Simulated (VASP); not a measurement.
Rh (an interface model):

```
CELL_PARAMETERS angstrom
2.70764 0.00000 0.00000
-1.35382 2.34488 0.00000
0.00000 0.00000 24.33023
ATOMIC_POSITIONS crystal
Rh 0.00000 0.00000 0.00034
Rh 0.33333 0.66667 0.09104
Rh 0.66667 0.33333 0.18172
Rh 0.00000 0.00000 0.27271
Rh 0.33333 0.66667 0.36362
Rh 0.66667 0.33333 0.45455
Rh 0.00000 0.00000 0.54547
Rh 0.33333 0.66667 0.63638
Rh 0.66667 0.33333 0.72737
Rh 0.00000 0.00000 0.81805
Rh 0.33333 0.66667 0.90875
```

The cell was built by a generator and needn't be a form met in nature.

Base run:

* Program: VASP 6.6.1
* Functional: PBE
* Dispersion: D3(BJ)
* Potentials or basis: VASP PAW PBE potentials, release 64 (Rh_pv)
* Cutoff: 520 eV
* k mesh: 20 × 20 × 4
* Occupations: methfessel-paxton, width 0.1 eV
* Spin: no spin polarisation

Its results: band gap on the k mesh none (metal or under the smearing width); pressure -7.4 GPa; largest force 0.008 eV/Å.

Task: After a change of settings the same cell gave: band gap on the k mesh none (metal or under the smearing width); pressure 2.8 GPa; largest force 0.105 eV/Å. Which change was it?
A. dispersion from D3(BJ) to none; occupations from methfessel-paxton, width 0.1 eV to gaussian, width 0.6 eV
B. dispersion from D3(BJ) to none
C. dispersion from D3(BJ) to none; k mesh from 20 × 20 × 4 to 6 × 6 × 1
D. dispersion from D3(BJ) to none; k mesh from 20 × 20 × 4 to 29 × 29 × 5

Result: A.

Wall-clock times with 11 atoms in the input: PBE+D3(BJ) single point, 14 min; PBE single point (4 runs), 73 s to 42 min each. They ran on 4 MPI ranks of Intel Xeon Platinum 8488C (Sapphire Rapids). Launch command: `mpirun -np 4 vasp_std > vasp.out`. This isn't a like-for-like benchmark. The hosts were shared with other jobs.

Refining the calculation:

There is a warning in the output of one of the VASP runs behind these results (Rh, PBE, 20×20×4 mesh):

```
Your highest band is occupied at some k-points! Unless you are
performing a calculation for an insulator or semiconductor, without
unoccupied bands, you have included TOO FEW BANDS!! Please increase
the parameter NBANDS in file INCAR to ensure that the highest band
is unoccupied at all k-points. It is always recommended to include
a few unoccupied bands to accelerate the convergence of
molecular-dynamics runs (even for insulators or semiconductors),
since the presence of unoccupied bands improves wavefunction
prediction and helps to suppress 'band-crossings'.
```

With 99 bands the highest one wasn't always empty. A run without an empty band can't tell whether further states should be occupied, and if they should, its results are off.

The run was repeated with this line in the INCAR, all else as before:

```
NBANDS = 139
```

The warning no longer appears.

|  | first run | second run |
| --- | --- | --- |
| pressure (GPa) | 2.81 | 2.81 |
| largest force on an atom (eV/Å) | 0.105 | 0.105 |

Here the values hardly move, which could only be known by checking.

Both runs used VASP 6.6.1, the later one in a build with local bug fixes. The second took 169 min on one core of an Intel Xeon Platinum 8375C, on a shared host.
